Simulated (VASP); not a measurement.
# GeSe in VASP: notebook, part 3 of 3

VASP 6.6.1.

### 4 Work function, PBEsol

This run uses another cell than the first one, of 38.50 Å³/atom, 0.765 times its volume.

File INCAR:

```
SYSTEM = GeSe
ALGO = Normal
DIPOL = 0.5 0.5 0.500
EDIFF = 1E-6
ENCUT = 520
GGA = PS
IDIPOL = 3
ISIF = 2
ISMEAR = 0
KPAR = 4
LASPH = .TRUE.
LCHARG = .TRUE.
LDIPOL = .TRUE.
LREAL = .FALSE.
LVACPOTAV = .TRUE.
LVHAR = .TRUE.
LWAVE = .FALSE.
NELM = 100
PREC = Accurate
SIGMA = 0.05
```

File KPOINTS:

```
k-points
0
G
  6 2 1
  0 0 0
```

File POSCAR:

```
GeSe
1.0
    4.3800000000      0.0000000000      0.0000000000
    0.0000000000     10.7900000000      0.0000000000
    0.0000000000      0.0000000000     19.5499999994
Ge Se
12 12
Direct
    0.8940000000      0.1210000000      0.2557544757
    0.6060000000      0.6210000000      0.2557544757
    0.8940000000      0.1210000000      0.4511508951
    0.6060000000      0.6210000000      0.4511508951
    0.3940000000      0.3790000000      0.3534526854
    0.1060000000      0.8790000000      0.3534526854
    0.8940000000      0.1210000000      0.6465473146
    0.6060000000      0.6210000000      0.6465473146
    0.3940000000      0.3790000000      0.5488491049
    0.1060000000      0.8790000000      0.5488491049
    0.3940000000      0.3790000000      0.7442455243
    0.1060000000      0.8790000000      0.7442455243
    0.4970000000      0.8520000000      0.2557544757
    0.0030000000      0.3520000000      0.2557544757
    0.4970000000      0.8520000000      0.4511508951
    0.0030000000      0.3520000000      0.4511508951
    0.9970000000      0.6480000000      0.3534526854
    0.5030000000      0.1480000000      0.3534526854
    0.4970000000      0.8520000000      0.6465473146
    0.0030000000      0.3520000000      0.6465473146
    0.9970000000      0.6480000000      0.5488491049
    0.5030000000      0.1480000000      0.5488491049
    0.9970000000      0.6480000000      0.7442455243
    0.5030000000      0.1480000000      0.7442455243
```

Potentials or basis: VASP PAW PBE potentials, release 64 (Ge_d, Se).

Started as:

```bash
> cat potpaw_PBE.64/Ge_d/POTCAR potpaw_PBE.64/Se/POTCAR > POTCAR
> mpirun -np 8 vasp_std > vasp.out
```

OUTCAR:

```text
SYSTEM = GeSe
   EDIFF = 1E-6
   ENCUT = 520
   GGA = PS
   ISIF = 2
   ISMEAR = 0
   LASPH = .TRUE.
   LREAL = .FALSE.
   NELM = 100
   PREC = Accurate

 ion  position               nearest neighbor table
   1  0.894  0.121  0.256-  14 2.54  18 2.58
   2  0.606  0.621  0.256-  13 2.54  17 2.58
   3  0.894  0.121  0.451-  16 2.54  18 2.58  22 2.58
   4  0.606  0.621  0.451-  15 2.54  17 2.58  21 2.58
   5  0.394  0.379  0.353-  18 2.54  16 2.58  14 2.58
   6  0.106  0.879  0.353-  17 2.54  15 2.58  13 2.58
   7  0.894  0.121  0.647-  20 2.54  22 2.58  24 2.58
   8  0.606  0.621  0.647-  19 2.54  21 2.58  23 2.58
   9  0.394  0.379  0.549-  22 2.54  20 2.58  16 2.58
  10  0.106  0.879  0.549-  21 2.54  19 2.58  15 2.58
  11  0.394  0.379  0.744-  24 2.54  20 2.58
  12  0.106  0.879  0.744-  23 2.54  19 2.58
  13  0.497  0.852  0.256-   2 2.54   6 2.58
  14  0.003  0.352  0.256-   1 2.54   5 2.58
  15  0.497  0.852  0.451-   4 2.54   6 2.58  10 2.58
  16  0.003  0.352  0.451-   3 2.54   5 2.58   9 2.58
  17  0.997  0.648  0.353-   6 2.54   4 2.58   2 2.58
  18  0.503  0.148  0.353-   5 2.54   3 2.58   1 2.58
  19  0.497  0.852  0.647-   8 2.54  10 2.58  12 2.58
  20  0.003  0.352  0.647-   7 2.54   9 2.58  11 2.58
  21  0.997  0.648  0.549-  10 2.54   8 2.58   4 2.58
  22  0.503  0.148  0.549-   9 2.54   7 2.58   3 2.58
  23  0.997  0.648  0.744-  12 2.54   8 2.58
  24  0.503  0.148  0.744-  11 2.54   7 2.58

  LATTYP: Found a simple orthorhombic cell.
 ALAT       =     4.3800000000
 B/A-ratio  =     2.4634703196
 C/A-ratio  =     4.4634703195

  Lattice vectors:

 A1 = (   4.3800000000,   0.0000000000,   0.0000000000)
 A2 = (   0.0000000000,  10.7900000000,   0.0000000000)
 A3 = (   0.0000000000,   0.0000000000,  19.5499999994)

Analysis of symmetry for initial positions (statically):
=====================================================================
 Subroutine PRICEL returns:
 Original cell was already a primitive cell.
[... 179 lines left out ...]
   IVDW    =     0    specifies the selected vdW correction
   LEPSILON=     F    determine dielectric tensor
   LRPA    =     F    only Hartree local field effects (RPA)
 non-spin polarized calculation
 Gauss-broadening in eV      SIGMA  =   0.05
  energy-cutoff  :      520.00
  volume of cell :      923.94
 maximum number of plane-waves:     24916
 NGX is ok and might be reduce to    36
   NGX = 17   NGY = 41   NGZ = 73

 dipolmoment           0.000000      0.000000      0.000000 electrons x Angstroem

 number of electron     240.0000029 magnetization

 dipolmoment           0.000000      0.000000     -0.000000 electrons x Angstroem

 Free energy of the ion-electron system (eV)
  ---------------------------------------------------
  ext. energy  EPLUGINS =         0.00000000
  ---------------------------------------------------
  free energy    TOTEN  =      -106.60363458 eV

  energy without entropy =     -106.60363458  energy(sigma->0) =     -106.60363458

 E-fermi :   0.6403     XC(G=0):  -6.7092

 val. band max:        0.3326433542   @ k =   0.0000   0.0000   0.0000
 cond. band min:       1.0013785614   @ k =   0.0000   0.0000   0.0000
 fundamental gap:      0.6687352072
 Fermi energy:         0.6403129907

 k-point     1 :       0.0000    0.0000    0.0000
  band No.  band energies     occupation
      1     -24.3731      2.00000
      2     -24.3731      2.00000
      3     -24.3731      2.00000
      4     -24.3731      2.00000
      5     -24.3562      2.00000
      6     -24.3562      2.00000
[... 1069 lines left out ...]
    131       3.2879      0.00000
    132       3.2879      0.00000
 [bands above 132 left out]

------------------------ aborting loop because EDIFF is reached ----------------------------------------

  FORCE on cell =-STRESS in cart. coord.  units (eV):
  Direction    XX          YY          ZZ          XY          YZ          ZX
  --------------------------------------------------------------------------------------
  -------------------------------------------------------------------------------------
  Total       -8.9921263     -9.0632149     -4.9112846      0.0000000     -3.2931835      0.0000000
  in kB      -15.5930353    -15.7163085     -8.5165435      0.0000000     -5.7106322      0.0000000
  external PRESSURE =     -13.2752957 kB  Pullay stress =       0.0000000 kB

 VOLUME and BASIS-vectors are now :
 -----------------------------------------------------------------------------
  energy-cutoff  :      520.00
  volume of cell :      923.94
      direct lattice vectors                 reciprocal lattice vectors
     4.380000000  0.000000000  0.000000000     0.228310502  0.000000000  0.000000000
     0.000000000 10.790000000  0.000000000     0.000000000  0.092678406  0.000000000
     0.000000000  0.000000000 19.549999999     0.000000000  0.000000000  0.051150895

 POSITION                                       TOTAL-FORCE (eV/Angst)
 -----------------------------------------------------------------------------------
      3.91572      1.30559      5.00000         0.116700      0.679485      0.705594
      2.65428      6.70059      5.00000        -0.116700      0.679485      0.705594
      3.91572      1.30559      8.82000         0.007762     -0.076130      0.094024
      2.65428      6.70059      8.82000        -0.007762     -0.076130      0.094024
      1.72572      4.08941      6.91000        -0.135172      0.195384     -0.677742
      0.46428      9.48441      6.91000         0.135172      0.195384     -0.677742
[... 16 lines left out ...]
      4.36686      6.99192     14.55000        -0.096988      0.415549     -0.088716
      2.20314      1.59692     14.55000         0.096988      0.415549     -0.088716
 -----------------------------------------------------------------------------------
    total drift:                               -0.000000      0.000000     -0.000000

  FREE ENERGIE OF THE ION-ELECTRON SYSTEM (eV)
  ---------------------------------------------------
  free  energy   TOTEN  =      -106.6036345819 eV

  energy  without entropy=     -106.6036345819  energy(sigma->0) =     -106.60363458

 vacuum level on the upper side and lower side of the slab         5.408         5.408
```

Run time: 4.3 min. Hardware: 8 MPI ranks of Intel Xeon 6975P-C (Granite Rapids), shared host; peak memory 0.77 GiB.

Results:

- Free energy: -106.6036 eV
- Largest force: 0.986 eV/Å
- Band gap on the k mesh: 0.67 eV, direct
- Ionisation potential of the upper face: 5.08 eV

Forces in eV/Å, atoms in the order of the input:
```
Ge   0.117  0.679  0.706
Ge  -0.117  0.679  0.706
Ge   0.008 -0.076  0.094
Ge  -0.008 -0.076  0.094
Ge  -0.135  0.195 -0.678
Ge   0.135  0.195 -0.678
Ge  -0.135 -0.195  0.678
Ge   0.135 -0.195  0.678
Ge   0.008  0.076 -0.094
Ge  -0.008  0.076 -0.094
Ge   0.117 -0.679 -0.706
Ge  -0.117 -0.679 -0.706
Se  -0.097 -0.416  0.089
Se   0.097 -0.416  0.089
Se   0.026  0.121 -0.018
Se  -0.026  0.121 -0.018
Se  -0.034 -0.361 -0.253
Se   0.034 -0.361 -0.253
Se  -0.034  0.361  0.253
Se   0.034  0.361  0.253
Se   0.026 -0.121  0.018
Se  -0.026 -0.121  0.018
Se  -0.097  0.416 -0.089
Se   0.097  0.416 -0.089
```

Levels at points of the mesh, in eV from the valence-band top:
```
           k point  band 118  band 119  band 120  band 121  band 122  band 123
(0.00, 0.00, 0.00)     -0.34     -0.32      0.00      0.67      0.70      0.89
(0.50, 0.00, 0.00)     -0.49     -0.32     -0.32      0.90      0.90      1.26
(0.00, 0.50, 0.00)     -0.52     -0.17     -0.17      0.91      0.91      1.08
(0.50, 0.50, 0.00)     -0.51     -0.23     -0.23      0.94      0.94      1.39
```

Caveat: the PAW data sets were made with another functional, which shifts forces and pressure a little.

### 5 Work function, PBEsol

This run uses another cell than the first one, of 62.13 Å³/atom, 1.235 times its volume.

INCAR is that of step 4.

KPOINTS is that of step 4.

File POSCAR:

```
GeSe
1.0
    4.3800000000      0.0000000000      0.0000000000
    0.0000000000     10.7900000000      0.0000000000
    0.0000000000      0.0000000000     31.5499999994
Ge Se
12 12
Direct
    0.8940000000      0.1210000000      0.3486529319
    0.6060000000      0.6210000000      0.3486529319
    0.8940000000      0.1210000000      0.4697305864
    0.6060000000      0.6210000000      0.4697305864
    0.3940000000      0.3790000000      0.4091917591
    0.1060000000      0.8790000000      0.4091917591
    0.8940000000      0.1210000000      0.5908082409
    0.6060000000      0.6210000000      0.5908082409
    0.3940000000      0.3790000000      0.5302694136
    0.1060000000      0.8790000000      0.5302694136
    0.3940000000      0.3790000000      0.6513470681
    0.1060000000      0.8790000000      0.6513470681
    0.4970000000      0.8520000000      0.3486529319
    0.0030000000      0.3520000000      0.3486529319
    0.4970000000      0.8520000000      0.4697305864
    0.0030000000      0.3520000000      0.4697305864
    0.9970000000      0.6480000000      0.4091917591
    0.5030000000      0.1480000000      0.4091917591
    0.4970000000      0.8520000000      0.5908082409
    0.0030000000      0.3520000000      0.5908082409
    0.9970000000      0.6480000000      0.5302694136
    0.5030000000      0.1480000000      0.5302694136
    0.9970000000      0.6480000000      0.6513470681
    0.5030000000      0.1480000000      0.6513470681
```

Potentials or basis: VASP PAW PBE potentials, release 64 (Ge_d, Se).

Started as:

```bash
> cat potpaw_PBE.64/Ge_d/POTCAR potpaw_PBE.64/Se/POTCAR > POTCAR
> mpirun -np 8 vasp_std > vasp.out
```

OUTCAR:

```text
SYSTEM = GeSe
   EDIFF = 1E-6
   ENCUT = 520
   GGA = PS
   ISIF = 2
   ISMEAR = 0
   LASPH = .TRUE.
   LREAL = .FALSE.
   NELM = 100
   PREC = Accurate

 ion  position               nearest neighbor table
   1  0.894  0.121  0.349-  14 2.54  18 2.58
   2  0.606  0.621  0.349-  13 2.54  17 2.58
   3  0.894  0.121  0.470-  16 2.54  22 2.58  18 2.58
   4  0.606  0.621  0.470-  15 2.54  21 2.58  17 2.58
   5  0.394  0.379  0.409-  18 2.54  14 2.58  16 2.58
   6  0.106  0.879  0.409-  17 2.54  13 2.58  15 2.58
   7  0.894  0.121  0.591-  20 2.54  24 2.58  22 2.58
[... 1333 lines left out ...]
  in kB       -9.6635162     -9.7392560     -5.2494576      0.0000000     -3.5379198      0.0000000
  external PRESSURE =      -8.2174100 kB  Pullay stress =       0.0000000 kB

 VOLUME and BASIS-vectors are now :
 -----------------------------------------------------------------------------
  energy-cutoff  :      520.00
  volume of cell :     1491.06
      direct lattice vectors                 reciprocal lattice vectors
     4.380000000  0.000000000  0.000000000     0.228310502  0.000000000  0.000000000
     0.000000000 10.790000000  0.000000000     0.000000000  0.092678406  0.000000000
     0.000000000  0.000000000 31.549999999     0.000000000  0.000000000  0.031695721

 POSITION                                       TOTAL-FORCE (eV/Angst)
 -----------------------------------------------------------------------------------
      3.91572      1.30559     11.00000         0.116881      0.679650      0.706427
      2.65428      6.70059     11.00000        -0.116881      0.679650      0.706427
      3.91572      1.30559     14.82000         0.007927     -0.076053      0.094475
      2.65428      6.70059     14.82000        -0.007927     -0.076053      0.094475
      1.72572      4.08941     12.91000        -0.134394      0.194880     -0.677442
      0.46428      9.48441     12.91000         0.134394      0.194880     -0.677442
[... 16 lines left out ...]
      4.36686      6.99192     20.55000        -0.097044      0.415570     -0.088664
      2.20314      1.59692     20.55000         0.097044      0.415570     -0.088664
 -----------------------------------------------------------------------------------
    total drift:                                0.000000      0.000000     -0.000000

  FREE ENERGIE OF THE ION-ELECTRON SYSTEM (eV)
  ---------------------------------------------------
  free  energy   TOTEN  =      -106.6045303784 eV

  energy  without entropy=     -106.6045303784  energy(sigma->0) =     -106.60453038

 vacuum level on the upper side and lower side of the slab         3.355         3.355
```

Wall time 10 min (8 MPI ranks of Intel Xeon 6975P-C (Granite Rapids), shared host); peak memory 1.2 GiB.

What came out:

- Free energy: -106.6045 eV
- Largest force: 0.987 eV/Å
- Band gap on the k mesh: 0.67 eV, direct
- Ionisation potential of the upper face: 5.08 eV

Forces on the atoms (eV/Å):
```
Ge   0.117  0.680  0.706
Ge  -0.117  0.680  0.706
Ge   0.008 -0.076  0.094
Ge  -0.008 -0.076  0.094
Ge  -0.134  0.195 -0.677
Ge   0.134  0.195 -0.677
Ge  -0.134 -0.195  0.677
Ge   0.134 -0.195  0.677
Ge   0.008  0.076 -0.094
Ge  -0.008  0.076 -0.094
Ge   0.117 -0.680 -0.706
Ge  -0.117 -0.680 -0.706
Se  -0.097 -0.416  0.089
Se   0.097 -0.416  0.089
Se   0.026  0.121 -0.018
Se  -0.026  0.121 -0.018
Se  -0.034 -0.361 -0.253
Se   0.034 -0.361 -0.253
Se  -0.034  0.361  0.253
Se   0.034  0.361  0.253
Se   0.026 -0.121  0.018
Se  -0.026 -0.121  0.018
Se  -0.097  0.416 -0.089
Se   0.097  0.416 -0.089
```

Caveat: the PAW data sets were made with another functional, which shifts forces and pressure a little.

### 6 Overview

| cell | vacuum (Å) | gap on the mesh (eV) | largest force (eV/Å) |
| --- | --- | --- | --- |
| P2_1/c, 50.31 Å³/atom | - | 0.67 | 0.99 |
| P2_1/c, 28.65 Å³/atom | 5 | 0.65 | 0.93 |
| P2_1/c, 38.5 Å³/atom | 10 | 0.67 | 0.99 |
| P2_1/c, 62.13 Å³/atom | 22 | 0.67 | 0.99 |

Alike in all rows: task work function; level PBEsol; potentials or basis VASP PAW PBE potentials, release 64 (Ge_d, Se); no spin polarisation; k mesh 6 × 2 × 1; cutoff (eV) 520; smearing gaussian 0.05 eV.

Without relaxation the gap runs from 0.65 eV (PBEsol) to 0.67 eV (PBEsol).

Caveats: the PAW data sets were made with another functional, which shifts forces and pressure a little.

Total energies depend on the potentials used, so only differences within one code and one set of settings carry meaning.

Refining the calculation:

There is a warning in the output of one of the VASP runs behind these results (GeSe, PBEsol, 6×2×1 mesh; its input isn't in this part, but step 6 uses its results):

```
The minimum charge density times volume of the cell along the axis
of the dipole correction is larger 1E-1, which could mean that your
workfunction is not accurate as there is no field free region in
your cell. Please consider either increasing the size of your cell
along the dipole correction (vacuum dimension) or perhaps
increasing the precision of your calculation.
```

The vacuum is too thin. The density hasn't died away where the dipole correction puts its step in the potential, so the correction isn't reliable.

The run was repeated with 8 Å more vacuum around the slab, and nothing else changed.

The warning no longer appears.

|  | first run | second run |
| --- | --- | --- |
| gap on the k mesh (eV) | 0.65 | 0.67 |
| energy per atom, σ → 0 (eV) | -4.4463 | -4.4418 |
| largest force on an atom, counting any that are held fixed (eV/Å) | 0.935 | 0.986 |

With the change the energy per atom rises by 0.0045 eV and the largest force rises by 0.051 eV/Å. As far as this setting goes, the second run's values are the better ones. The other settings are as before, and weren't tested. A separate warning, that VASP found no points to average the vacuum level over, does appear in that run's output, so the level should be checked against the potential. The second run is a new one, and none of those above.

Both runs used VASP 6.6.1, the later one in a build with local bug fixes that don't change this comparison. The second took 46 min on one core of an Intel Xeon 6975P-C, on a shared host.
